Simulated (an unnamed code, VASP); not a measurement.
# GaBAs2 (CuAu-ordered zincblende type (invented)): VASP beside the unnamed code, part 2 of 3

Aim: how closely do two programs agree when they are given the same cell, functional and k mesh? The cell is generated by rule, not measured, and may not be a known phase. The cell is taken from a series of runs on this material, whose earlier steps may have relaxed, scaled, displaced or heated it; both programs get it as it stands.

VASP 6.6.1 and the unnamed code.

So far: The starting structure; VASP: zone-centre phonons, PBE.

## Step 2: VASP: zone-centre phonons, PBE (continued)

Level of this step: PBE; plane waves and PAW (B, Ga_d, As); invented cell (VASP).

Parts of OUTCAR (step 2):

```text
ion  position               nearest neighbor table
   1  0.000  0.000  0.000-   3 2.17   4 2.17   3 2.17   4 2.17
   2  0.500  0.500  0.500-   3 2.42   4 2.42   4 2.42   3 2.42
   3  0.000  0.500  0.212-   1 2.17   1 2.17   2 2.42   2 2.42
   4  0.500  0.000  0.788-   1 2.17   1 2.17   2 2.42   2 2.42

  LATTYP: Found a simple tetragonal cell.
 ALAT       =     3.6938083530
 C/A-ratio  =     1.4661500174

 Subroutine GETGRP returns: Found  8 space group operations
 (whereof  8 operations were pure point group operations)

The static configuration has the point symmetry D_2d.

 Found     60 irreducible k-points:

   k-points           NKPTS =     60   k-points in BZ     NKDIM =     60   number of bands    NBANDS=     19

   dimension x,y,z NGX =    28 NGY =   28 NGZ =   40
   dimension x,y,z NGXF=    56 NGYF=   56 NGZF=   80

   ENCUT  =  500.0 eV  36.75 Ry    6.06 a.u.   6.73  6.73  9.87*2*pi/ulx,y,z

   NELECT =      26.0000    total number of electrons

 k-points in reciprocal lattice and weights: Automatic mesh
   0.00000000  0.00000000  0.00000000       0.003
   0.12500000  0.00000000  0.00000000       0.010
   0.25000000  0.00000000  0.00000000       0.010
   0.37500000  0.00000000  0.00000000       0.010
   0.50000000  0.00000000  0.00000000       0.005
   0.12500000  0.12500000  0.00000000       0.010
   0.25000000  0.12500000  0.00000000       0.021
   0.37500000  0.12500000  0.00000000       0.021
   0.50000000  0.12500000  0.00000000       0.010
[...]
0.50000000  0.37500000  0.50000000       0.010
   0.50000000  0.50000000  0.50000000       0.003

 average (electrostatic) potential at core
       1 -29.0450       2 -65.6297       3 -49.9438       4 -49.9438

[...]
3.693808353  0.000000000  0.000000000     0.270723304  0.000000000  0.000000000
     0.000000000  3.693808353  0.000000000     0.000000000  0.270723304  0.000000000
     0.000000000  0.000000000  5.415677181     0.000000000  0.000000000  0.184649115

 POSITION                                       TOTAL-FORCE (eV/Angst)
 -----------------------------------------------------------------------------------
      0.00000      0.00000      0.00000        -0.000000     -0.000000      0.000000
      1.84690      1.84690      2.70784        -0.000000      0.000000      0.000000
      0.00000      1.84690      1.14849        -0.000000     -0.000000      0.010826
      1.84690      0.00000      4.26718         0.000000     -0.000000     -0.010826
 -----------------------------------------------------------------------------------
    total drift:                                0.000000      0.000000      0.000000

 MACROSCOPIC STATIC DIELECTRIC TENSOR (including local field effects in DFT)
 ------------------------------------------------------
          15.766212    -0.000000     0.000000
           0.000000    15.766212     0.000000
           0.000000     0.000000    13.355229
 ------------------------------------------------------

 PIEZOELECTRIC TENSOR (including local field effects)  for field in x, y, z        (C/m^2)
          XX          YY          ZZ          XY          YZ          ZX
  --------------------------------------------------------------------------------
  x     0.00000     0.00000     0.00000     0.00000     0.00000     0.72257
  y     0.00000     0.00000    -0.00000     0.00000    -0.72257     0.00000
  z     0.48613    -0.48613     0.00000     0.00000     0.00000     0.00000

 BORN EFFECTIVE CHARGES (including local field effects) (in |e|, cummulative output)
 ---------------------------------------------------------------------------------
 ion    1
    1     0.93506     0.00000     0.00000
    2     0.00000     0.93506     0.00000
    3     0.00000     0.00000     0.26818
 ion    2
    1     1.79650     0.00000     0.00000
    2     0.00000     1.79650     0.00000
    3     0.00000     0.00000     1.99928
 ion    3
    1    -0.86495     0.00000    -0.00000
    2     0.00000    -1.86662     0.00000
    3     0.00000     0.00000    -1.13373
 ion    4
    1    -1.86662     0.00000     0.00000
    2     0.00000    -0.86495     0.00000
    3     0.00000     0.00000    -1.13373

 Eigenvectors and eigenvalues of the dynamical matrix
 ----------------------------------------------------

   1 f  =   17.773118 THz   111.671794 2PiTHz  592.847402 cm-1    73.503677 meV
             X         Y         Z           dx          dy          dz
      0.000000  0.000000  0.000000    -0.000000    0.000000   -0.970865
      1.846904  1.846904  2.707839    -0.000000    0.000000    0.034863
      0.000000  1.846904  1.148494     0.000000   -0.000000    0.167640
      1.846904  0.000000  4.267183     0.000000   -0.000000    0.167640

   2 f  =   15.061803 THz    94.636102 2PiTHz  502.407681 cm-1    62.290586 meV
             X         Y         Z           dx          dy          dz
      0.000000  0.000000  0.000000    -0.704819   -0.622573   -0.000000
      1.846904  1.846904  2.707839    -0.054533   -0.048170    0.000000
      0.000000  1.846904  1.148494     0.087111    0.206006    0.000000
      1.846904  0.000000  4.267183     0.233221    0.076946    0.000000

   3 f  =   15.061803 THz    94.636102 2PiTHz  502.407681 cm-1    62.290586 meV
             X         Y         Z           dx          dy          dz
      0.000000  0.000000  0.000000     0.622573   -0.704819   -0.000000
      1.846904  1.846904  2.707839     0.048170   -0.054533    0.000000
      0.000000  1.846904  1.148494    -0.076946    0.233221    0.000000
      1.846904  0.000000  4.267183    -0.206006    0.087111    0.000000

   4 f  =    8.542755 THz    53.675715 2PiTHz  284.955647 cm-1    35.329982 meV
             X         Y         Z           dx          dy          dz
      0.000000  0.000000  0.000000     0.000000   -0.000000   -0.102287
      1.846904  1.846904  2.707839     0.000000    0.000000    0.834405
      0.000000  1.846904  1.148494    -0.000000    0.000000   -0.382953
      1.846904  0.000000  4.267183     0.000000   -0.000000   -0.382953

   5 f  =    8.218314 THz    51.637190 2PiTHz  274.133449 cm-1    33.988201 meV
             X         Y         Z           dx          dy          dz
      0.000000  0.000000  0.000000    -0.095224    0.032687   -0.000000
      1.846904  1.846904  2.707839     0.629931   -0.216235    0.000000
      0.000000  1.846904  1.148494    -0.689224   -0.040145    0.000000
      1.846904  0.000000  4.267183     0.116951    0.236589   -0.000000

   6 f  =    8.218314 THz    51.637190 2PiTHz  274.133449 cm-1    33.988201 meV
             X         Y         Z           dx          dy          dz
      0.000000  0.000000  0.000000     0.032687    0.095224   -0.000000
      1.846904  1.846904  2.707839    -0.216235   -0.629931    0.000000
      0.000000  1.846904  1.148494     0.236589   -0.116951   -0.000000
      1.846904  0.000000  4.267183    -0.040145    0.689224   -0.000000

   7 f  =    7.556639 THz    47.479766 2PiTHz  252.062360 cm-1    31.251736 meV
             X         Y         Z           dx          dy          dz
      0.000000  0.000000  0.000000     0.000000   -0.000000   -0.000000
      1.846904  1.846904  2.707839    -0.000000    0.000000    0.000000
      0.000000  1.846904  1.148494     0.000000    0.000000    0.707107
      1.846904  0.000000  4.267183     0.000000   -0.000000   -0.707107

   8 f  =    3.294736 THz    20.701435 2PiTHz  109.900553 cm-1    13.625926 meV
             X         Y         Z           dx          dy          dz
      0.000000  0.000000  0.000000    -0.200834   -0.135694   -0.000000
      1.846904  1.846904  2.707839     0.412097    0.278433   -0.000000
      0.000000  1.846904  1.148494     0.298815   -0.420386   -0.000000
      1.846904  0.000000  4.267183    -0.622196    0.201894   -0.000000

   9 f  =    3.294736 THz    20.701435 2PiTHz  109.900553 cm-1    13.625926 meV
             X         Y         Z           dx          dy          dz
      0.000000  0.000000  0.000000     0.135694   -0.200834    0.000000
      1.846904  1.846904  2.707839    -0.278433    0.412097    0.000000
      0.000000  1.846904  1.148494    -0.201894   -0.622196    0.000000
      1.846904  0.000000  4.267183     0.420386    0.298815    0.000000

  10 f/i=    0.001444 THz     0.009070 2PiTHz    0.048152 cm-1     0.005970 meV
             X         Y         Z           dx          dy          dz
      0.000000  0.000000  0.000000     0.000000    0.000000    0.216701
      1.846904  1.846904  2.707839     0.000000    0.000000    0.550048
      0.000000  1.846904  1.148494     0.000000    0.000000    0.570302
      1.846904  0.000000  4.267183     0.000000    0.000000    0.570302

  11 f/i=    0.006133 THz     0.038532 2PiTHz    0.204559 cm-1     0.025362 meV
             X         Y         Z           dx          dy          dz
      0.000000  0.000000  0.000000    -0.201677   -0.077954    0.000000
      1.846904  1.846904  2.707839    -0.514100   -0.198714    0.000000
      0.000000  1.846904  1.148494    -0.532104   -0.205228    0.000000
      1.846904  0.000000  4.267183    -0.530952   -0.205673    0.000000

  12 f/i=    0.006133 THz     0.038532 2PiTHz    0.204559 cm-1     0.025362 meV
             X         Y         Z           dx          dy          dz
      0.000000  0.000000  0.000000     0.077954   -0.201677    0.000000
      1.846904  1.846904  2.707839     0.198714   -0.514100    0.000000
      0.000000  1.846904  1.148494     0.205673   -0.530952    0.000000
      1.846904  0.000000  4.267183     0.205228   -0.532104    0.000000

 MACROSCOPIC STATIC DIELECTRIC TENSOR IONIC CONTRIBUTION
 ------------------------------------------------------
           2.057651     0.000000    -0.000000
           0.000000     2.057651     0.000000
          -0.000000     0.000000     0.723058
 ------------------------------------------------------

 ELASTIC MODULI CONTR FROM IONIC RELAXATION (kBar)
 Direction    XX          YY          ZZ          XY          YZ          ZX
 --------------------------------------------------------------------------------
 XX        -160.2978    147.6196      0.5789      0.0000      0.0000      0.0000
 YY         147.6196   -160.2978      0.5789      0.0000     -0.0000     -0.0000
 ZZ           0.5789      0.5789     -0.0529      0.0000     -0.0000     -0.0000
 XY           0.0000      0.0000      0.0000      0.0000      0.0000      0.0000
 YZ           0.0000     -0.0000     -0.0000      0.0000   -153.2705     -0.0000
 ZX           0.0000     -0.0000     -0.0000      0.0000     -0.0000   -186.8553
 --------------------------------------------------------------------------------

 PIEZOELECTRIC TENSOR IONIC CONTR  for field in x, y, z        (C/m^2)
          XX          YY          ZZ          XY          YZ          ZX
  --------------------------------------------------------------------------------
  x     0.00000    -0.00000    -0.00000     0.00000     0.00000    -0.50132
  y    -0.00000     0.00000     0.00000     0.00000     0.45368     0.00000
  z    -0.31179     0.31179     0.00000     0.00000     0.00000     0.00000
```

With a direct gap this small, the dielectric response converges slowly with the mesh, so tensor and charges are uncertain; a mesh that holds the point of the least gap tends to give too large a tensor.

## A fault in the set-up: too coarse a k mesh for the dielectric tensor

The dielectric tensor of VASP's phonon run of GaBAs2 at PBE comes from a 8×8×6 mesh. It converges far more slowly with the k mesh than the energy does, because the transitions with the least energy weigh most and often lie in a small part of the zone. VASP doesn't warn of that, so only denser meshes can show it.

The rerun has a denser mesh (without the modes, to save time). Changes to INCAR:

```diff
-IBRION = 8
-KPAR = 2
```

KPOINTS:

```
Automatic mesh
0
Gamma
32 32 24
0 0 0
```

VASP rounds the bands to 24 for these ranks. The runs of the test:

| run | k mesh | ε∞ xx | Born charge xx of the first B (e) | Born charge xx of the first Ga (e) | Born charge xx of the first As (e) |
| --- | --- | --- | --- | --- | --- |
| first run | 8×8×6 | 15.766 | 0.935 | 1.796 | -0.865 |
| the same again | 8×8×6 | 15.766 | 0.935 | 1.796 | -0.865 |
| test | 12×12×9 | 13.906 | 0.889 | 1.712 | -0.952 |
| test | 16×16×12 | 13.396 | 0.873 | 1.691 | -0.983 |
| test | 24×24×18 | 13.148 | 0.866 | 1.682 | -0.998 |
| rerun | 32×32×24 | 13.108 | 0.865 | 1.681 | -1.000 |

The last two rows agree within 0.041 in ε∞ and 0.002 e, so these results are converged in this setting to about that. The first run was on 2 MPI ranks of Intel Xeon Platinum 8259CL at 2.50GHz (Skylake/Cascade Lake), shared host. The new runs used another build of VASP 6.6.1, and the rerun was on 8 MPI ranks of AMD EPYC (Zen 4) in a virtual machine, shared host.

ε∞ xx goes from 15.766 to 13.108 (-16.9 %), the Born charge xx of the first B goes from 0.935 to 0.865 e (-7.5 %) and the Born charge xx of the first Ga goes from 1.796 to 1.681 e (-6.4 %). These values supersede the first ones. Other numbers and conclusions that rest on the first run may be off too.

(Continued in part 3 of 3.)

[Lines on the potential files, build, host, timing and source positions are cut from VASP's logs without a mark.]

[Logs are printed without paths, hosts, clocks, repeated set-up lines and the standing remarks that a program may print on its own settings, such as how far it seeks lower states.]

[Hosts, paths, dates, database ids (printed as entryN), source tags and the programs' standing remarks are cut or masked in the printed files.]
